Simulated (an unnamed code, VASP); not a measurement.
# Cross-check of HfO2 between VASP and the unnamed code, part 3 of 3

Aim: how closely do two programs agree when they are given the same cell, functional and k mesh? The cell is taken from a series of runs on this material, whose earlier steps may have relaxed, scaled, displaced or heated it; both programs get it as it stands.

VASP 6.6.1 and the unnamed code.

So far: Starting point; the unnamed code: zone-centre phonons, PBE, pair 1; VASP: zone-centre phonons, PBE, pair 1; Comparison.

## (5) the unnamed code: zone-centre phonons, PBE, pair 2

Level of this step: the unnamed code beside VASP: Kohn-Sham DFT, plane waves, PBE (unnamed code).

Second derivatives magnify differences that forces hide, and they need a tight electronic threshold.

The cell is taken from a series of runs on this material, whose earlier steps may have relaxed, scaled, displaced or heated it; both programs get it as it stands.

Contents of input.yaml:

```yaml
crystal:
  lattice:
    - [3.2523832784, 0.0, 0.0]
    - [-1.6261916392, 2.9011459382, 0.0]
    - [0.0, 0.0, 28.308]
  atoms:
    - { symbol: Hf, position: [0.0, 0.0, 0.3532570298] }
    - { symbol: O, position: [0.3324898476, 0.6649796952, 0.386739164] }
    - { symbol: O, position: [0.6675101524, 0.3350203048, 0.3197748956] }
  periodic: [true, true, false]
kpoints:
  mp_grid: { grid: [9, 9, 1] }
hamiltonian:
  xc: pbe
  pseudopotentials: { kind: paw, paw: { folder: soft_1 } }
scf:
  occupations: { method: fixed }
output:
  eigenvalues: true
phonons:
  method: dfpt
```

Command:

```console
$ dft run input.yaml --threads 4 --pin off --max-ram 16384MiB --backend cpu --events-out ev --progress --plain --runs-dir out
```

Numbers of over 12 decimals in the logs are rounded to 6 here.

Output:

```text
[...]
Crystal: 3 atoms, lattice volume = 267.104 Å³
Basis set: ecut = 420 eV, 5303 PW (Γ), exchange–correlation on 48×48×384 points (8 copies of the dense FFT grid, shifted against one another)
Bands: 23, of which v1, the nominal top of the filled ones, is band 19 counted from 1 (18 counted from 0)
Symmetry: 4 space group operations
[...]
k-point 2: bands = [... 15 lower, -10.4636, -9.1712, -8.3472, -7.8450, -2.7286, -1.7741, -1.7453, -0.2716]
  k-point 24: bands = [... 15 lower, -10.1339, -9.1712, -8.8621, -7.8127, -2.4772, -2.0181, -1.0717, 1.0851]
[...]
ASR residual: 2.243e-4 → 0.000e0 eV/Å²; symmetrization residual: 5.081e-6 eV/Å²
[...]
ASR residual per site (eV/Å²): 1.77e-4 2.23e-4 2.24e-4
  Γ frequencies (cm⁻¹): 0.00 0.00 0.00 209.08 248.17 483.63 505.33 507.52 524.92
[...]
[key lines of the parts left out:]
SCF converged after 12 iterations
Free energy (F): -16861.802172 eV
Fermi energy:    -7.694746 eV
```

Run time: 53 s. Hardware: 4 threads of Arm Neoverse V1, shared host; peak memory 0.96 GiB.

## (6) VASP: zone-centre phonons, PBE, pair 2

The same cell, functional and mesh now go to VASP, with its own data sets.

Contents of INCAR:

```
SYSTEM = HfO2
PREC = Accurate
ENCUT = 600
EDIFF = 1E-08
NELM = 120
ISMEAR = 0
SIGMA = 0.01
LREAL = .FALSE.
ALGO = Normal
GGA = PE
NBANDS = 17
LASPH = .TRUE.
LORBIT = 11
LWAVE = .FALSE.
LCHARG = .FALSE.
ISIF = 2
LDIPOL = .TRUE.
IDIPOL = 3
DIPOL = 0.5 0.5 0.353
LVHAR = .TRUE.
IBRION = 8
GGA_COMPAT = .FALSE.
EFERMI = MIDGAP
NELMDL = -8
KPAR = 2
```

Contents of POSCAR:

```
HfO2
1.0
    3.2523832784      0.0000000000      0.0000000000
   -1.6261916392      2.9011459382      0.0000000000
    0.0000000000      0.0000000000     28.3080000000
Hf O
1 2
Direct
    0.0000000000      0.0000000000      0.3532570298
    0.3324898476      0.6649796952      0.3867391640
    0.6675101524      0.3350203048      0.3197748956
```

Contents of KPOINTS:

```
Automatic mesh
0
Gamma
9 9 1
0 0 0
```

PAW data sets: Hf_pv and O (PBE family, release 64).

Command:

```console
$ mpirun -np 2 vasp_std
```

Output:

```text
[... set-up lines as in an earlier step ...]
 entering main loop
       N       E                     dE             d eps       ncg     rms          rms(c)
DAV:   1     0.155800072008E+03    0.15580E+03   -0.10618E+04  1050   0.106E+03
DAV:   2    -0.109843756409E+02   -0.16678E+03   -0.15947E+03  1170   0.217E+02
DAV:   3    -0.351720485464E+02   -0.24188E+02   -0.24120E+02  1072   0.872E+01
DAV:   4    -0.355457921633E+02   -0.37374E+00   -0.37283E+00  1244   0.126E+01
[...]
DAV:  28    -0.297861493491E+02   -0.26907E-07    0.77180E-11   880   0.500E-05    0.204E-05
DAV:  29    -0.297861493604E+02   -0.11247E-07    0.15773E-10   786   0.376E-05    0.612E-06
DAV:  30    -0.297861493647E+02   -0.43442E-08    0.21420E-10   871   0.196E-05
   1 F= -.29786149E+02 E0= -.29786149E+02  d E =0.000000E+00
 Linear response reoptimize wavefunctions to high precision
DAV:   1    -0.297861493647E+02    0.27057E-10    0.21404E-10   922   0.830E-06
 Linear response DOF=           6
 Linear response progress:
  Degree of freedom:   1/  6
[...]
RMM:  14    -0.363969565989E+00   -0.36028E-07    0.17300E-07  1625   0.707E-05    0.517E-05
RMM:  15    -0.363969504957E+00    0.61032E-07    0.32581E-08  1680   0.815E-05    0.310E-05
RMM:  16    -0.363969511240E+00   -0.62837E-08    0.20387E-08  1633   0.642E-05    0.137E-05
 first order change of Fermi-energy  -0.70638E-01
 force on displaced ion       2 direction 2 :  -0.000  -7.821   0.550
 Linear response progress:
  Degree of freedom:   6/  6
       N       E                     dE             d eps       ncg     rms          rms(c)
RMM:   1    -0.397693185537E+00   -0.39769E+00    0.25647E-01  2044   0.386E+00
RMM:   2    -0.382948520233E+00    0.14745E-01   -0.10534E-02  1495   0.699E-01    0.679E-01
RMM:   3    -0.383556788955E+00   -0.60827E-03   -0.37510E-03  1455   0.316E-01    0.424E-01
RMM:   4    -0.384651703315E+00   -0.10949E-02   -0.15840E-03  1507   0.224E-01    0.114E-01
[...]
RMM:  23    -0.384483787863E+00   -0.26581E-07    0.12066E-07  1613   0.564E-05    0.191E-06
RMM:  24    -0.384483810225E+00   -0.22363E-07    0.10397E-07  1576   0.554E-05    0.712E-07
RMM:  25    -0.384483818631E+00   -0.84054E-08    0.67770E-08  1569   0.548E-05    0.794E-07
 first order change of Fermi-energy  -0.12681E+01
 force on displaced ion       2 direction 3 :   0.000   0.627 -12.947
 Linear response finished
```

From OUTCAR (step 6):

```text
  Total       -1.4029847     -3.5176918     -0.4528906      0.0000000      0.0222913      0.0000000
  in kB       -8.4155605    -21.1002641     -2.7165854      0.0000000      0.1337103      0.0000000
  external PRESSURE =     -10.7441367 kB  Pullay stress =       0.0000000 kB

 POSITION                                       TOTAL-FORCE (eV/Angst)
 -----------------------------------------------------------------------------------
      0.00000      0.00000     10.00000         0.000000      0.000000     -0.000000
      0.00000      1.92920     10.94781         0.000000      0.012114     -0.193816
      1.62619      0.97194      9.05219         0.000000     -0.012114      0.193816
 -----------------------------------------------------------------------------------
    total drift:                               -0.000000     -0.000002     -0.000012

[... 1 part as in an earlier step ...]

[... 1 further part left out ...]
```

## (7) Comparison

What differs besides the data sets and the points named for the pairs above, as far as they apply: the data sets hold 38 valence electrons in the unnamed code (on its PAW soft_1 files) and 22 in VASP. Total energies have different zeros and are not compared.

Both answers:

```tsv
quantity	unnamed code	VASP	difference
frequency 1 of the sorted lists (cm⁻¹)	0.0	-44.8	+44.8
```

That frequency is where the two lists differ most. Here are all the zone-centre modes by rising frequency (cm⁻¹; imaginary ones negative). Three are rigid translations and should lie at zero:

```tsv
program	modes
unnamed code	0.0, 0.0, 0.0, 209.1, 248.2, 483.6, 505.3, 507.5, 524.9
VASP	-44.8, -0.3, -0.1, 202.8, 243.1, 465.3, 478.5, 500.2, 524.2
```

Not compared: the zone-centre modes one by one (VASP has an acoustic mode far from zero). Where the cell holds vacuum, a pressure given here is an average over it and none of the material.

## (8) the unnamed code: zone-centre phonons, PBE, pair 3

Second derivatives magnify differences that forces hide, and they need a tight electronic threshold.

The cell is taken from a series of runs on this material, whose earlier steps may have relaxed, scaled, displaced or heated it; both programs get it as it stands.

input.yaml, the sections that differ from step 5:

```yaml
crystal:
  lattice:
    - [3.317430944, 0.0, 0.0]
    - [-1.658715472, 2.8729794728, 0.0]
    - [0.0, 0.0, 28.308]
  atoms:
    - { symbol: Hf, position: [0.0, 0.0, 0.3532570298] }
    - { symbol: O, position: [0.3333333333, 0.6666666667, 0.3864581961] }
    - { symbol: O, position: [0.6666666667, 0.3333333333, 0.3200558635] }
  periodic: [true, true, false]
# kpoints, hamiltonian, scf, output, phonons: as in step 5
```

Command:

```console
$ dft run input.yaml --threads 4 --pin off --max-ram 16384MiB --backend cpu --events-out ev --progress --plain --runs-dir out
```

Output:

```text
[...]
Crystal: 3 atoms, lattice volume = 269.801 Å³
Basis set: ecut = 420 eV, 5375 PW (Γ), exchange–correlation on 48×48×384 points (8 copies of the dense FFT grid, shifted against one another)
Bands: 23, of which v1, the nominal top of the filled ones, is band 19 counted from 1 (18 counted from 0)
Symmetry: 12 space group operations
[...]
k-point 2: bands = [... 15 lower, -10.3751, -9.0785, -8.3954, -7.7778, -2.7144, -1.8361, -1.7323, -0.2197]
  k-point 24: bands = [... 15 lower, -10.1172, -8.9972, -8.8670, -7.7477, -2.4674, -1.9041, -1.3625, 0.9794]
[...]
ASR residual: 4.371e-5 → 0.000e0 eV/Å²; symmetrization residual: 3.805e-6 eV/Å²
[...]
ASR residual per site (eV/Å²): 3.15e-5 4.37e-5 4.34e-5
  Γ frequencies (cm⁻¹): 0.00 0.00 0.00 221.19 221.19 491.93 491.93 501.33 519.01
[...]
[key lines of the parts left out:]
SCF converged after 13 iterations
Free energy (F): -16861.798429 eV
Fermi energy:    -7.653232 eV
```

Wall time 37 s (4 threads of Arm Neoverse V1, shared host); peak memory 0.97 GiB.

## (9) VASP: zone-centre phonons, PBE, pair 3

The same cell, functional and mesh now go to VASP, with its own data sets.

INCAR is that of step 6.

Contents of POSCAR:

```
HfO2
1.0
    3.3174309440      0.0000000000      0.0000000000
   -1.6587154720      2.8729794728      0.0000000000
    0.0000000000      0.0000000000     28.3080000000
Hf O
1 2
Direct
    0.0000000000      0.0000000000      0.3532570298
    0.3333333333      0.6666666667      0.3864581961
    0.6666666667      0.3333333333      0.3200558635
```

KPOINTS is that of step 6.

Command:

```console
$ mpirun -np 2 vasp_std
```

Output:

```text
[... set-up lines as in an earlier step ...]
 entering main loop
       N       E                     dE             d eps       ncg     rms          rms(c)
DAV:   1     0.153230204135E+03    0.15323E+03   -0.10568E+04   504   0.106E+03
DAV:   2    -0.120700371135E+02   -0.16530E+03   -0.15690E+03   566   0.216E+02
DAV:   3    -0.352050686256E+02   -0.23135E+02   -0.23071E+02   488   0.863E+01
DAV:   4    -0.355975127381E+02   -0.39244E+00   -0.39155E+00   606   0.127E+01
[...]
DAV:  28    -0.297780269811E+02   -0.24286E-07    0.86113E-11   410   0.490E-05    0.310E-05
DAV:  29    -0.297780269917E+02   -0.10543E-07    0.16431E-10   384   0.364E-05    0.361E-06
DAV:  30    -0.297780269949E+02   -0.32644E-08    0.22104E-10   398   0.168E-05
   1 F= -.29778027E+02 E0= -.29778027E+02  d E =0.000000E+00
 Linear response reoptimize wavefunctions to high precision
DAV:   1    -0.297780269949E+02    0.60027E-10    0.21851E-10   408   0.816E-06
 Linear response DOF=           4
 Linear response progress:
  Degree of freedom:   1/  4
[...]
RMM:  13    -0.363955981317E+00   -0.33576E-07    0.11903E-07  2746   0.106E-04    0.141E-05
RMM:  14    -0.363955996695E+00   -0.15378E-07    0.65523E-08  2658   0.102E-04    0.488E-06
RMM:  15    -0.363955990737E+00    0.59574E-08    0.50683E-08  2546   0.100E-04    0.121E-06
 first order change of Fermi-energy   0.40292E-04
 force on displaced ion       2 direction 1 :  -8.111   0.002   0.003
 Linear response progress:
  Degree of freedom:   4/  4
       N       E                     dE             d eps       ncg     rms          rms(c)
RMM:   1    -0.397255782478E+00   -0.39726E+00    0.25194E-01   961   0.384E+00
RMM:   2    -0.382621174916E+00    0.14635E-01   -0.10314E-02   719   0.688E-01    0.658E-01
RMM:   3    -0.383234482619E+00   -0.61331E-03   -0.36245E-03   698   0.310E-01    0.413E-01
RMM:   4    -0.384323400512E+00   -0.10889E-02   -0.15245E-03   721   0.219E-01    0.111E-01
[...]
RMM:  24    -0.384164730936E+00   -0.25320E-07   -0.81764E-08   755   0.983E-05    0.628E-07
RMM:  25    -0.384164739065E+00   -0.81288E-08   -0.12656E-07   735   0.975E-05    0.840E-07
RMM:  26    -0.384164745749E+00   -0.66845E-08   -0.69086E-08   707   0.974E-05    0.234E-07
 first order change of Fermi-energy  -0.12675E+01
 force on displaced ion       2 direction 3 :   0.000  -0.000 -12.648
 Linear response finished
```

Parts of OUTCAR (step 9):

```text
  Total       -3.0246449     -3.0246449     -0.4408348     -0.0000000     -0.0000000      0.0000000
  in kB      -17.9614495    -17.9614495     -2.6178384     -0.0000000     -0.0000000      0.0000000
  external PRESSURE =     -12.8469125 kB  Pullay stress =       0.0000000 kB

 POSITION                                       TOTAL-FORCE (eV/Angst)
 -----------------------------------------------------------------------------------
      0.00000      0.00000     10.00000         0.000000      0.000000     -0.000000
     -0.00000      1.91532     10.93986         0.000000      0.000000     -0.189654
      1.65872      0.95766      9.06014        -0.000000     -0.000000      0.189654
 -----------------------------------------------------------------------------------
    total drift:                                0.000000     -0.000000     -0.000043

[... 2 further parts left out ...]
```

## (10) Side by side

What differs besides the data sets and the points named for the pairs above, as far as they apply: the data sets hold 38 valence electrons in the unnamed code (on its PAW soft_1 files) and 22 in VASP. Total energies have different zeros and are not compared.

The two programs side by side:

```tsv
quantity	unnamed code	VASP	difference
frequency 1 of the sorted lists (cm⁻¹)	0.0	-44.0	+44.0
```

That frequency is where the two lists differ most. Here are all the zone-centre modes by rising frequency (cm⁻¹; imaginary ones negative). Three are rigid translations and should lie at zero:

```tsv
program	modes
unnamed code	0.0, 0.0, 0.0, 221.2, 221.2, 491.9, 491.9, 501.3, 519.0
VASP	-44.0, -0.2, -0.2, 214.5, 214.5, 458.1, 486.5, 486.5, 517.7
```

Not compared: the zone-centre modes one by one (VASP has an acoustic mode far from zero). Where the cell holds vacuum, a pressure given here is an average over it and none of the material.

## (11) What came out

| Property | Result |
| --- | --- |
| difference in frequency 1 of the sorted lists (zone-centre phonons, PBE, pair 1) | 44 cm⁻¹ |
| difference in frequency 1 of the sorted lists (zone-centre phonons, PBE, pair 2) | 45 cm⁻¹ |
| difference in frequency 1 of the sorted lists (zone-centre phonons, PBE, pair 3) | 44 cm⁻¹ |

In words: The difference in frequency 1 of the sorted lists is 44 cm⁻¹ (zone-centre phonons, PBE, pair 1). The data sets hold unlike numbers of valence electrons (38 in the unnamed code and 22 in VASP), so part of the differences may come from the potentials. What causes the difference of the zone-centre phonons, PBE, pair 1 pair stays open here. What causes the difference of the zone-centre phonons, PBE, pair 2 pair stays open here. What causes the difference of the zone-centre phonons, PBE, pair 3 pair stays open here. Such differences can come from data sets, numerical settings and the points named under the comparisons, not from the functional's error against experiment.

## Rerun: the dipole correction in a response run

Step 3, named below, is in an earlier part.

The input of VASP's phonon run in step 6 combines linear response (IBRION = 8) with the dipole correction (LDIPOL). VASP doesn't warn of that, but in this version the combination can spoil the modes that move atoms along the normal. The modes show it: a free slab can be moved in any direction at no cost, so three of them must be zero, yet only two lie within 10 cm⁻¹ of zero.

The rerun leaves the dipole correction out. Changes to INCAR:

```diff
-LDIPOL = .TRUE.
-IDIPOL = 3
-DIPOL = 0.5 0.5 0.353
-LVHAR = .TRUE.
-KPAR = 2
+KPAR = 8
```

KPAR shares the k points among the ranks. The runs of the test:

| run | LDIPOL |
| --- | --- |
| first run | on |
| rerun | off |
| finite displacements | on |

The modes in cm⁻¹, with imaginary ones negative and each column sorted, so that a row need not be the same vibration throughout:

| no. | first run | rerun | finite displacements | unnamed code, unchanged |
| --- | --- | --- | --- | --- |
| 1 | -44.8 | -0.3 | -0.2 | 0.0 |
| 2 | -0.3 | -0.2 | -0.1 | 0.0 |
| 3 | -0.1 | 0.0 | -0.1 | 0.0 |
| 4 | 202.8 | 203.3 | 203.1 | 209.1 |
| 5 | 243.1 | 243.1 | 243.5 | 248.2 |
| 6 | 465.3 | 478.4 | 478.5 | 483.6 |
| 7 | 478.5 | 500.2 | 500.5 | 505.3 |
| 8 | 500.2 | 502.0 | 508.3 | 507.5 |
| 9 | 524.2 | 523.1 | 523.2 | 524.9 |

Finite displacements (IBRION = 6) are an independent check, and do work with the dipole correction. Row by row, the rerun and that check differ by at most 6.4 cm⁻¹. Differences are taken before rounding. The first run was on 2 MPI ranks of Intel Xeon Platinum 8559C (Emerald Rapids), shared host. The new runs used another build of VASP 6.6.1, on 8 MPI ranks of AMD EPYC (Zen 4) in a virtual machine, shared host.

Other runs of this study shared this setting, and were rerun too (modes are numbered from the lowest):

| run | quantity | first | rerun |
| --- | --- | --- | --- |
| PBE phonon run, first cell vector 3.350 Å (step 3) | mode 1 (cm⁻¹) | -44.5 | -0.2 |
|  | mode 7 (cm⁻¹) | 478.2 | 499.5 |
| PBE phonon run, first cell vector 3.317 Å (step 9) | mode 1 (cm⁻¹) | -44.0 | -0.2 |
|  | mode 6 (cm⁻¹) | 458.1 | 486.5 |

Row by row, the first run and the rerun differ most at no. 1 (-44.8 against -0.3 cm⁻¹), no. 6 (465.3 against 478.4 cm⁻¹) and no. 7 (478.5 against 500.2 cm⁻¹). Row by row, the rerun and the unnamed code differ most at no. 4 (203.3 against 209.1 cm⁻¹) and no. 8 (502.0 against 507.5 cm⁻¹). The new values replace the first ones. The other numbers above are still those of the first settings.

[Lines on the potential files, build, host, timing and source positions are cut from VASP's logs without a mark.]

[Logs are printed without paths, hosts, clocks, repeated set-up lines and the standing remarks that a program may print on its own settings, such as how far it seeks lower states.]

[Hosts, paths, dates, database ids (printed as entryN), source tags and the programs' standing remarks are cut or masked in the printed files.]

[VASP runs that did not converge can be left out without a line of their own.]
